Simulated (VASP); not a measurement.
# GdO (F-43m) in VASP: further runs

The runs below take GdO through single point, with PBEsol+U.

All numbers are computed with VASP 6.6.1; they aren't measurements. Logs are shortened: lines on timing, memory, paths and dates and some standing lists are left out, and cuts for length are marked.

## (1) The crystal as given

It takes space group F-43m (No. 216, cubic). Conventional cell: a = 5.400 Å, b = 5.400 Å, c = 5.400 Å, α = 90.00°, β = 90.00°, γ = 90.00°. Gd (site symmetry -43m) has 4 O at 2.34 Å as nearest neighbours. O (site symmetry -43m) has 4 Gd at 2.34 Å as nearest neighbours.

The cell comes from a database or a generator and needn't be the stable form of this composition.

## (2) Single point, PBEsol+U, collinear spin, ferromagnetic start

File INCAR:

```
SYSTEM = GdO
PREC = Accurate
ENCUT = 520
EDIFF = 1E-7
ISMEAR = 0
SIGMA = 0.05
LREAL = .False.
LASPH = .True.
NELM = 150
ALGO = Normal
ISIF = 2
LWAVE = .False.
LCHARG = .False.
ISPIN = 2
MAGMOM = 7 0
LORBIT = 11
LMAXMIX = 6
LDAU = .True.
LDAUTYPE = 2
LDAUL = 3 -1
LDAUU = 4 0
LDAUJ = 0 0
LDAUPRINT = 1
GGA = PS
```

File KPOINTS:

```
regular mesh
0
Gamma
  6 6 6
  0 0 0
```

File POSCAR:

```
GdO
1.0
    0.0000000000      2.7000000000      2.7000000000
    2.7000000000      0.0000000000      2.7000000000
    2.7000000000      2.7000000000      0.0000000000
Gd O
1 1
Direct
    0.0000000000      0.0000000000      0.0000000000
    0.2500000000      0.2500000000      0.2500000000
```

Potentials or basis: VASP PAW PBE potentials, release 64 (Gd, O).

Launch:

```bash
$ cat potpaw_PBE.64/Gd/POTCAR potpaw_PBE.64/O/POTCAR > POTCAR
$ mpirun -np 1 vasp_std > vasp.out
```

OUTCAR:

```text
SYSTEM = GdO
   PREC = Accurate
   ENCUT = 520
   EDIFF = 1E-7
   ISMEAR = 0
   LREAL = .False.
   LASPH = .True.
   NELM = 150
   ISIF = 2
   ISPIN = 2
   LORBIT = 11
   GGA = PS

 ion  position               nearest neighbor table
   1  0.000  0.000  0.000-   2 2.34   2 2.34   2 2.34   2 2.34
   2  0.250  0.250  0.250-   1 2.34   1 2.34   1 2.34   1 2.34

  LATTYP: Found a face centered cubic cell.
 ALAT       =     5.4000000000

  Lattice vectors:

 A1 = (   0.0000000000,   2.7000000000,   2.7000000000)
 A2 = (   2.7000000000,   0.0000000000,   2.7000000000)
 A3 = (   2.7000000000,   2.7000000000,   0.0000000000)

Analysis of symmetry for initial positions (statically):
=====================================================================
 Subroutine PRICEL returns:
 Original cell was already a primitive cell.

 Routine SETGRP: Setting up the symmetry group for a
 face centered cubic supercell.

 Subroutine GETGRP returns: Found 24 space group operations
 (whereof 24 operations were pure point group operations)
 out of a pool of 48 trial point group operations.

The static configuration has the point symmetry T_d .

Analysis of symmetry for dynamics (positions and initial velocities):
=====================================================================
 Subroutine PRICEL returns:
 Original cell was already a primitive cell.

 Routine SETGRP: Setting up the symmetry group for a
 face centered cubic supercell.

 Subroutine GETGRP returns: Found 24 space group operations
 (whereof 24 operations were pure point group operations)
 out of a pool of 48 trial point group operations.

The dynamic configuration has the point symmetry T_d .

Analysis of structural, dynamic, and magnetic symmetry:
=====================================================================
 Subroutine PRICEL returns:
 Original cell was already a primitive cell.

 Routine SETGRP: Setting up the symmetry group for a
 face centered cubic supercell.

 Subroutine GETGRP returns: Found 24 space group operations
 (whereof 24 operations were pure point group operations)
 out of a pool of 48 trial point group operations.

The overall configuration has the point symmetry T_d .

 Subroutine INISYM returns: Found 24 space group operations
 (whereof 24 operations are pure point group operations),
 and found     1 'primitive' translations

----------------------------------------------------------------------------------------

                                     Primitive cell

  volume of cell :      39.3660

  direct lattice vectors                    reciprocal lattice vectors
     0.000000000  2.700000000  2.700000000    -0.185185185  0.185185185  0.185185185
[... 116 lines left out ...]
 maximum number of plane-waves:      1068
   NGX = 15   NGY = 15   NGZ = 15

atom =   1  type =  1  l = 3

 onsite density matrix

spin component  1

  0.9909 -0.0000 -0.0002  0.0000 -0.0000  0.0000  0.0000
 -0.0000  0.9966  0.0000  0.0000 -0.0000 -0.0000  0.0000
 -0.0002  0.0000  0.9910 -0.0000  0.0000  0.0000 -0.0000
  0.0000  0.0000 -0.0000  0.9908 -0.0000  0.0000  0.0000
 -0.0000 -0.0000  0.0000 -0.0000  0.9910  0.0000  0.0002
  0.0000 -0.0000  0.0000  0.0000  0.0000  0.9912  0.0000
  0.0000  0.0000 -0.0000  0.0000  0.0002  0.0000  0.9909

spin component  2

  0.0041 -0.0000 -0.0002 -0.0000  0.0000 -0.0000  0.0000
 -0.0000  0.0168  0.0000  0.0000 -0.0000 -0.0000 -0.0000
 -0.0002  0.0000  0.0042  0.0000 -0.0000  0.0000 -0.0000
 -0.0000  0.0000  0.0000  0.0040 -0.0000 -0.0000 -0.0000
  0.0000 -0.0000 -0.0000 -0.0000  0.0042  0.0000  0.0002
 -0.0000 -0.0000  0.0000 -0.0000  0.0000  0.0043 -0.0000
  0.0000 -0.0000 -0.0000 -0.0000  0.0002 -0.0000  0.0041

 occupancies and eigenvectors

  o =  0.0040  v =  0.0000  0.0000  0.0000  0.0000  0.0000  0.0000  0.0000 -0.0003 -0.0000 -0.0003 -0.0005 -0.6124  0.0000  0.7906      0.0000  0.0000  0.0000  0.0000  0.0000  0.0000  0.0000  0.0000  0.0000  0.0000  0.0000  0.0000  0.0000  0.0000
  o =  0.0040  v =  0.0000  0.0000  0.0000  0.0000  0.0000  0.0000  0.0000  0.0005 -0.0000  0.0004  1.0000 -0.0003  0.0000  0.0004      0.0000  0.0000  0.0000  0.0000  0.0000  0.0000  0.0000  0.0000  0.0000  0.0000  0.0000  0.0000  0.0000  0.0000
  o =  0.0040  v =  0.0000  0.0000  0.0000  0.0000  0.0000  0.0000  0.0000 -0.7906  0.0000 -0.6124  0.0007  0.0003  0.0000 -0.0003      0.0000  0.0000  0.0000  0.0000  0.0000  0.0000  0.0000  0.0000  0.0000  0.0000  0.0000  0.0000  0.0000  0.0000
  o =  0.0043  v =  0.0000  0.0000  0.0000  0.0000  0.0000  0.0000  0.0000 -0.0001 -0.0000  0.0001  0.0000  0.0000 -1.0000  0.0000      0.0000  0.0000  0.0000  0.0000  0.0000  0.0000  0.0000  0.0000  0.0000  0.0000  0.0000  0.0000  0.0000  0.0000
  o =  0.0043  v =  0.0000  0.0000  0.0000  0.0000  0.0000  0.0000  0.0000  0.0001 -0.0000 -0.0002 -0.0000 -0.7906 -0.0000 -0.6124      0.0000  0.0000  0.0000  0.0000  0.0000  0.0000  0.0000  0.0000  0.0000  0.0000  0.0000  0.0000  0.0000  0.0000
  o =  0.0043  v =  0.0000  0.0000  0.0000  0.0000  0.0000  0.0000  0.0000  0.6124  0.0000 -0.7906 -0.0000  0.0002 -0.0001  0.0001      0.0000  0.0000  0.0000  0.0000  0.0000  0.0000  0.0000  0.0000  0.0000  0.0000  0.0000  0.0000  0.0000  0.0000
  o =  0.0168  v =  0.0000  0.0000  0.0000  0.0000  0.0000  0.0000  0.0000  0.0000 -1.0000  0.0000 -0.0000  0.0000  0.0000  0.0000      0.0000  0.0000  0.0000  0.0000  0.0000  0.0000  0.0000  0.0000  0.0000  0.0000  0.0000  0.0000  0.0000  0.0000
  o =  0.9908  v =  0.7906 -0.0000  0.6124 -0.0001  0.0002 -0.0000 -0.0002  0.0000  0.0000  0.0000  0.0000  0.0000  0.0000  0.0000      0.0000  0.0000  0.0000  0.0000  0.0000  0.0000  0.0000  0.0000  0.0000  0.0000  0.0000  0.0000  0.0000  0.0000
  o =  0.9908  v = -0.0001  0.0000 -0.0001  0.5198  0.5232 -0.0000 -0.6754  0.0000  0.0000  0.0000  0.0000  0.0000  0.0000  0.0000      0.0000  0.0000  0.0000  0.0000  0.0000  0.0000  0.0000  0.0000  0.0000  0.0000  0.0000  0.0000  0.0000  0.0000
  o =  0.9908  v =  0.0002  0.0000  0.0001  0.8543 -0.3183 -0.0000  0.4109  0.0000  0.0000  0.0000  0.0000  0.0000  0.0000  0.0000      0.0000  0.0000  0.0000  0.0000  0.0000  0.0000  0.0000  0.0000  0.0000  0.0000  0.0000  0.0000  0.0000  0.0000
  o =  0.9912  v =  0.6124  0.0000 -0.7906  0.0000 -0.0000  0.0009 -0.0000  0.0000  0.0000  0.0000  0.0000  0.0000  0.0000  0.0000      0.0000  0.0000  0.0000  0.0000  0.0000  0.0000  0.0000  0.0000  0.0000  0.0000  0.0000  0.0000  0.0000  0.0000
  o =  0.9912  v = -0.0006  0.0000  0.0007  0.0000  0.0603  0.9971  0.0467  0.0000  0.0000  0.0000  0.0000  0.0000  0.0000  0.0000      0.0000  0.0000  0.0000  0.0000  0.0000  0.0000  0.0000  0.0000  0.0000  0.0000  0.0000  0.0000  0.0000  0.0000
  o =  0.9912  v = -0.0001 -0.0000  0.0001 -0.0000 -0.7883  0.0763 -0.6106  0.0000  0.0000  0.0000  0.0000  0.0000  0.0000  0.0000      0.0000  0.0000  0.0000  0.0000  0.0000  0.0000  0.0000  0.0000  0.0000  0.0000  0.0000  0.0000  0.0000  0.0000
  o =  0.9966  v =  0.0000 -1.0000 -0.0000  0.0000  0.0000  0.0000 -0.0000  0.0000  0.0000  0.0000  0.0000  0.0000  0.0000  0.0000      0.0000  0.0000  0.0000  0.0000  0.0000  0.0000  0.0000  0.0000  0.0000  0.0000  0.0000  0.0000  0.0000  0.0000

 number of electron      23.9999990 magnetization       7.8614645

 Free energy of the ion-electron system (eV)
  ---------------------------------------------------
  ext. energy  EPLUGINS =         0.00000000
  ---------------------------------------------------
  free energy    TOTEN  =       -22.40164624 eV

  energy without entropy =      -22.39915594  energy(sigma->0) =      -22.40040109

 E-fermi :   3.9136     XC(G=0): -10.2929

 val. band max:        3.8909196975   @ k =   0.3333   0.1667   0.0000
 cond. band min:       4.0412013305   @ k =   0.5000   0.0000   0.0000
 fundamental gap:      0.1502816330
 Fermi energy:         3.9136097727

 spin component 1

 k-point     1 :       0.0000    0.0000    0.0000
  band No.  band energies     occupation
      1     -41.9471      1.00000
      2     -19.1460      1.00000
      3     -19.1460      1.00000
      4     -19.1460      1.00000
      5     -15.3953      1.00000
      6      -3.5813      1.00000
[... 344 lines left out ...]
      6      -3.6594      1.00000
[... 12 lines left out ...]
     19       8.1185      0.00000
     20       9.2166      0.00000
 Fermi energy:         3.9136097727

 spin component 2

 k-point     1 :       0.0000    0.0000    0.0000
  band No.  band energies     occupation
      1     -38.7073      1.00000
      2     -16.7504      1.00000
      3     -16.7504      1.00000
      4     -16.7504      1.00000
      5     -15.2927      1.00000
      6      -1.5667      1.00000
[... 357 lines left out ...]
     19       9.6330      0.00000
     20      10.6893      0.00000

------------------------ aborting loop because EDIFF is reached ----------------------------------------

  FORCE on cell =-STRESS in cart. coord.  units (eV):
  Direction    XX          YY          ZZ          XY          YZ          ZX
  --------------------------------------------------------------------------------------
  -------------------------------------------------------------------------------------
  Total       -0.9754081     -0.9754081     -0.9754081      0.0000000     -0.0000000      0.0000000
  in kB      -39.6986436    -39.6986436    -39.6986436      0.0000000     -0.0000000      0.0000000
  external PRESSURE =     -39.6986436 kB  Pullay stress =       0.0000000 kB

 VOLUME and BASIS-vectors are now :
 -----------------------------------------------------------------------------
  energy-cutoff  :      520.00
  volume of cell :       39.37
      direct lattice vectors                 reciprocal lattice vectors
     0.000000000  2.700000000  2.700000000    -0.185185185  0.185185185  0.185185185
     2.700000000  0.000000000  2.700000000     0.185185185 -0.185185185  0.185185185
     2.700000000  2.700000000  0.000000000     0.185185185  0.185185185 -0.185185185

 POSITION                                       TOTAL-FORCE (eV/Angst)
 -----------------------------------------------------------------------------------
      0.00000      0.00000      0.00000        -0.000000     -0.000000      0.000000
      1.35000      1.35000      1.35000         0.000000      0.000000     -0.000000
 -----------------------------------------------------------------------------------
    total drift:                                0.000000      0.000000      0.000000

  FREE ENERGIE OF THE ION-ELECTRON SYSTEM (eV)
  ---------------------------------------------------
  free  energy   TOTEN  =       -22.4016462352 eV

  energy  without entropy=      -22.3991559423  energy(sigma->0) =      -22.40040109

 total charge

# of ion       s       p       d       f       tot
--------------------------------------------------
    1        2.033   5.621   0.511   6.977  15.142
    2        1.564   3.413   0.000   0.000   4.977
--------------------------------------------------
tot          3.597   9.034   0.511   6.977  20.119

 magnetization (x)

# of ion       s       p       d       f       tot
--------------------------------------------------
    1        0.005  -0.048   0.205   6.896   7.058
    2        0.003  -0.009   0.000   0.000  -0.006
--------------------------------------------------
tot          0.008  -0.057   0.205   6.896   7.051
```

It took 46 s on 1 thread of Intel Xeon Platinum 8375C at 2.90GHz (Ice Lake), shared host; peak memory 0.19 GiB.

Results:

```
Free energy                                           : -22.4016 eV
Pressure                                              : -4.0 GPa
Band gap on the k mesh                                : none (metal or under the smearing width)
Net moment                                            : 7.86 μB per cell
Site moments                                          : Gd +7.06; O -0.01 μB
Valence electrons inside the program's atomic spheres : Gd 15.14; O 4.98
```

Levels at points of the mesh, in eV from the Fermi level:
Spin up:
```csv
k point,band 13,band 14,band 15,band 16,band 17,band 18,band 19,band 20
"(0.00, 0.00, 0.00)",-5.56,-5.56,-5.56,-2.39,2.40,2.40,4.38,4.38
"(0.50, 0.00, 0.00)",-5.38,-5.17,-5.17,0.13,2.29,2.29,2.81,4.44
"(0.50, 0.50, 0.00)",-6.13,-4.44,-4.44,-0.95,0.91,3.97,4.45,4.45
```
Spin down:
```
           k point  band 4  band 5  band 6  band 7  band 8  band 9  band 10  band 11  band 12  band 13
(0.00, 0.00, 0.00)  -20.66  -19.21   -5.48   -5.48   -5.48   -1.17     1.83     1.83     1.83     2.05
(0.50, 0.00, 0.00)  -20.76  -18.02   -5.08   -5.08   -5.06    1.08     1.62     1.80     1.80     1.98
(0.50, 0.50, 0.00)  -20.91  -17.69   -6.02   -4.37   -4.37    0.84     1.17     1.84     1.90     1.90
```

Eigenvalues of the final occupation matrices:
```tsv
site	spin	trace	eigenvalues
site 1 f	1	6.94	0.99 0.99 0.99 0.99 0.99 0.99 1.00
site 1 f	2	0.04	0.00 0.00 0.00 0.00 0.00 0.00 0.02
```

Caveat: the PAW data sets were made with another functional, which shifts forces and pressure a little; spin-orbit coupling is left out, which moves the levels of the heavy elements; a cell with one magnetic atom can't hold antiferromagnetic order, which such compounds often take. The state reached can hang on the start; a lower one may exist.

(Continued in part 2 of 2.)

The «fundamental gap» in VASP's log is the distance between the sampled levels on either side of the Fermi energy, which even a metal has on a finite mesh.
